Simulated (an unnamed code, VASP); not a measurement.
# WS2: VASP beside the unnamed code

Wanted: the spread between two codes on one cell, functional and k mesh. The cell is taken from a series of runs on this material, whose earlier steps may have relaxed, scaled, displaced or heated it; both programs get it as it stands.

Calculated with the unnamed code; plane waves, with VASP 6.6.1 beside it; PBEsol.

## (1) Set-up

The cell holds 3 atoms: 1 W and 2 S. Its edges and angles: a = 3.146 Å, b = 3.099 Å, c = 30.000 Å, α = 90.0°, β = 90.0°, γ = 120.5°. Vacuum lies along c.

## (2) the unnamed code: zone-centre phonons, PBEsol, pair 1

The unnamed code runs on its PAW soft_1 files.

Second derivatives magnify differences that forces hide, and they need a tight electronic threshold.

Contents of input.yaml:

```yaml
crystal:
  lattice:
    - [3.1458467052, 0.0, 0.0]
    - [-1.5729233526, 2.6698954998, 0.0]
    - [0.0, 0.0, 30.0]
  atoms:
    - { symbol: W, position: [0.3324625348, 0.6649250696, 0.3333333333] }
    - { symbol: S, position: [0.667102066, 0.3342041319, 0.3859486618] }
    - { symbol: S, position: [0.667102066, 0.3342041319, 0.2807180048] }
  periodic: [true, true, false]
kpoints:
  mp_grid: { grid: [12, 12, 1] }
hamiltonian:
  xc: pbesol
  pseudopotentials: { kind: paw, paw: { folder: soft_1 }, xc_functional: pbe }
scf:
  occupations: { method: fixed }
output:
  eigenvalues: true
phonons:
  method: dfpt
```

On the command line:

```bash
> dft run input.yaml --threads 4 --pin off --max-ram 16384MiB --backend cpu --events-out ev --progress --plain --runs-dir out
```

Numbers of over 12 decimals in the logs are rounded to 6 here.

The log of the run:

```text
zone centre: on kpoints.mp_grid the ground state, and the responses unless they are solved on pairs of k-points, stand on 43 of the mesh's 144 k-points, reduced under 2 symmetry operations, with k and −k counted as one. Each operation leaves every solved displacement unchanged or reverses it
Engine: dft, aarch64-unknown-linux-gnu
Pseudopotentials: kind: paw
Pseudopotential: W, paw, valence charge 14, recommended cutoff 420 eV (normal), soft_1/W.paw
Pseudopotential: S, paw, valence charge 6, recommended cutoff 420 eV (normal), soft_1/S.paw
Functional definition: PBEsol
  exchange = pbesol_x
  correlation = pbesol_c
Crystal: 3 atoms, lattice volume = 251.972 Å³
Basis set: ecut = 420 eV, 4889 PW (Γ), exchange–correlation on 48×48×432 points (8 copies of the dense FFT grid, shifted against one another)
Bands: 17, of which v1, the nominal top of the filled ones, is band 13 counted from 1 (12 counted from 0)
Symmetry: 4 space group operations
k-points: 43 of 144 (irreducible under 2 space group operations, time reversal used)
Non-local potential: W, projectors of the file, l = 0: 3, l = 1: 2, l = 2: 2, l = 3: 1
Non-local potential: S, projectors of the file, l = 0: 2, l = 1: 2, l = 2: 1
PAW form: soft (Blöchl's): semilocal exchange-correlation on the pseudo side does not see the compensation charge
PAW frozen core: W, regenerated for the run's functional, and the local potential with it (the file was generated under x = pbe(κ = 0.804, μ = 0.219515), c = pbe(β = 0.066725))
PAW frozen core: S, regenerated for the run's functional, and the local potential with it (the file was generated under x = pbe(κ = 0.804, μ = 0.219515), c = pbe(β = 0.066725))
PAW one-centre angular grid: W, 590 points (default); XC on 64 Gauss nodes
PAW one-centre angular grid: S, 110 points (default); XC on 64 Gauss nodes
Initial density: superposition of atomic densities (neutral atoms: chi_scale 0, normalization atom)
Initial wavefunctions: pseudopotential atomic-orbital guess
Functional: x = pbesol(κ = 0.804, μ = 0.123457), c = pbesol(β = 0.046)
SCF iter   1: F=—  HF=-12030.499021 eV  |F-HF|=—  |Δ(HF+E_count)|=         —  Δρ=2.04e-2  dr2=1.30e0  ethr=3.10e-3  ⟨swp⟩=7.4  Hψ=5370  notcnv=0  defer=64
preconditioner: auto → none  [insulator: Δε(μ)=2.059 eV  Ē_g=9.199 eV  n_scr=16 (ndim 8)  ℏωp=9.9 eV  f_vac=0.759  ε∞_Penn≈2.2]
SCF iter   2: F=—  HF=-12030.087093 eV  |F-HF|=—  |Δ(HF+E_count)|=   4.12e-1  Δρ=8.12e-3  dr2=1.49e-1  ethr=3.10e-3  ⟨swp⟩=4.3  Hψ=2350  notcnv=0  defer=73
SCF iter   3: F=—  HF=-12030.088393 eV  |F-HF|=—  |Δ(HF+E_count)|=   1.30e-3  Δρ=5.59e-3  dr2=2.19e-1  ethr=5.74e-4  ⟨swp⟩=4.7  Hψ=1803  notcnv=0  defer=83
SCF iter   4: F=—  HF=-12030.059390 eV  |F-HF|=—  |Δ(HF+E_count)|=   2.90e-2  Δρ=3.36e-3  dr2=4.09e-2  ethr=5.74e-4  ⟨swp⟩=4.2  Hψ=1670  notcnv=0  defer=84
SCF iter   5: F=—  HF=-12030.053107 eV  |F-HF|=—  |Δ(HF+E_count)|=   6.28e-3  Δρ=9.92e-4  dr2=4.29e-3  ethr=1.57e-4  ⟨swp⟩=3.2  Hψ=1167  notcnv=0  defer=85
SCF iter   6: F=—  HF=-12030.052700 eV  |F-HF|=—  |Δ(HF+E_count)|=   4.07e-4  Δρ=1.40e-4  dr2=3.01e-5  ethr=1.65e-5  ⟨swp⟩=4.1  Hψ=1679  notcnv=0  defer=86
SCF iter   7: F=—  HF=-12030.052710 eV  |F-HF|=—  |Δ(HF+E_count)|=   1.01e-5  Δρ=4.14e-5  dr2=1.91e-6  ethr=1.16e-7  ⟨swp⟩=4.0  Hψ=1905  notcnv=0  defer=86
SCF iter   8: F=—  HF=-12030.052701 eV  |F-HF|=—  |Δ(HF+E_count)|=   8.68e-6  Δρ=1.14e-5  dr2=6.15e-7  ethr=7.35e-9  ⟨swp⟩=3.6  Hψ=1571  notcnv=0  defer=85
SCF iter   9: F=—  HF=-12030.052701 eV  |F-HF|=—  |Δ(HF+E_count)|=   7.45e-8  Δρ=3.75e-6  dr2=6.60e-8  ethr=2.36e-9  ⟨swp⟩=2.7  Hψ=1244  notcnv=0  defer=85
SCF iter  10: F=—  HF=-12030.052701 eV  |F-HF|=—  |Δ(HF+E_count)|=   1.10e-8  Δρ=3.07e-7  dr2=2.02e-10  ethr=2.54e-10  ⟨swp⟩=3.4  Hψ=1569  notcnv=0  defer=85
SCF iter  11: F=-12030.052701 eV  HF=-12030.052701 eV  |F-HF|=2.55e-11  |Δ(HF+E_count)|=  2.55e-11  Δρ=1.21e-7  dr2=2.68e-11  ethr=1.00e-12  ⟨swp⟩=24.0  Hψ=9990  notcnv=0
SCF 1 converged in 11 iterations: F = -12030.052701 eV  dr2 = 2.68e-11
  greatest PAW one-centre occupation: 0.999 electrons in one spin orbital (limit 2), on the W atom at site 0 (counted from 0), in its partial waves of l = 0
DFPT response loops at Γ: preconditioner auto → none (the input reference at scf.mixing.eps_inf says where Resta's filter doesn't serve); β = 0.50; Broyden in place of MSR1
SCF converged after 11 iterations
Free energy (F): -12030.052701 eV
Harris-Foulkes:  -12030.052701 eV  (|F-HF|=2.55e-11)
Internal energy: -12030.052701 eV  (E = F + TS)
E sigma→0 (E₀):  -12030.052701 eV
Fermi energy:    -5.692555 eV
--- Per-component energies (eV) ---
  E_band       = -622.563440
  E_kinetic    = 636.152215
  E_local      = -45667.579899  (includes V_loc(G=0)·N_el)
  E_nonlocal   = 46.885053
  E_hartree    = 22471.796078
  E_xc         = -443.207795
  E_vxc        = -397.952610  (∫ρ·V_xc dr)
  E_paw        = -9635.798601  (= ΣΔE_a)
  E_vpaw       = -183.660616  (= ΣTr[D̂ρ^β])
  E_aug_tail   = 0.000154  (compensation charges beyond the density's cutoff)
  E_ewald      = 20561.354338
  E_core_change = 0.345757  (= ΣΔE_core)
  E_smearing   = -0.000000  (= −TS)
  E_closure    = -0.000000  (closes the sum)
  Σ components = -12030.052701   (vs F -12030.052701, Δ=0.00e0)
--- Band table (eV; the first three rows and the last of 43) ---
  k-point 0: bands = [... 9 lower, -8.0104, -7.2546, -7.0962, -5.9642, -2.6867, -2.5965, -2.5646, -2.3787]
  k-point 1: bands = [... 9 lower, -8.3333, -7.4631, -6.9923, -5.9914, -2.7230, -2.7150, -2.7086, -2.4498]
  k-point 2: bands = [... 9 lower, -8.1340, -7.9419, -7.0698, -6.1789, -3.2664, -2.9601, -2.7510, -1.9234]
  k-point 42: bands = [... 9 lower, -9.3635, -9.1626, -7.7046, -6.2366, -3.2014, -2.2653, -2.2410, -0.3081]
--- Phonons (Γ-DFPT): 6 representative perturbations + reference, on 43 of 144 k-points (Σ response iterations 27) ---
  k mesh reduced under 2 symmetry operations, with k and −k counted as one. Each operation leaves every solved displacement unchanged or reverses it
  ASR residual: 1.395e-4 → 0.000e0 eV/Å²; symmetrization residual: 5.265e-6 eV/Å²
  ASR residual per site (eV/Å²): 1.39e-4 1.16e-4 1.16e-4
  Γ frequencies (cm⁻¹): 0.00 0.00 0.00 295.89 298.83 356.59 361.18 418.00 442.47
  non-analytic LO–TO correction: not included (Born effective charges unavailable; polar crystals: no LO–TO splitting at Γ)
```

Run time: 39 s. Hardware: 4 threads of Arm Neoverse V2, shared host; peak memory 1 GiB.

The column dr2 measures how far the density is from self-consistency, as an energy; F and HF (Harris–Foulkes) agree once it is small.

[end of part 1 of 3]

[Lines on the potential files, build, host, timing and source positions are cut from VASP's logs without a mark.]

[Logs are printed without paths, hosts, clocks, repeated set-up lines and the standing remarks that a program may print on its own settings, such as how far it seeks lower states.]

[Hosts, paths, dates, database ids (printed as entryN), source tags and the programs' standing remarks are cut or masked in the printed files.]

[VASP runs that did not converge can be left out without a line of their own.]
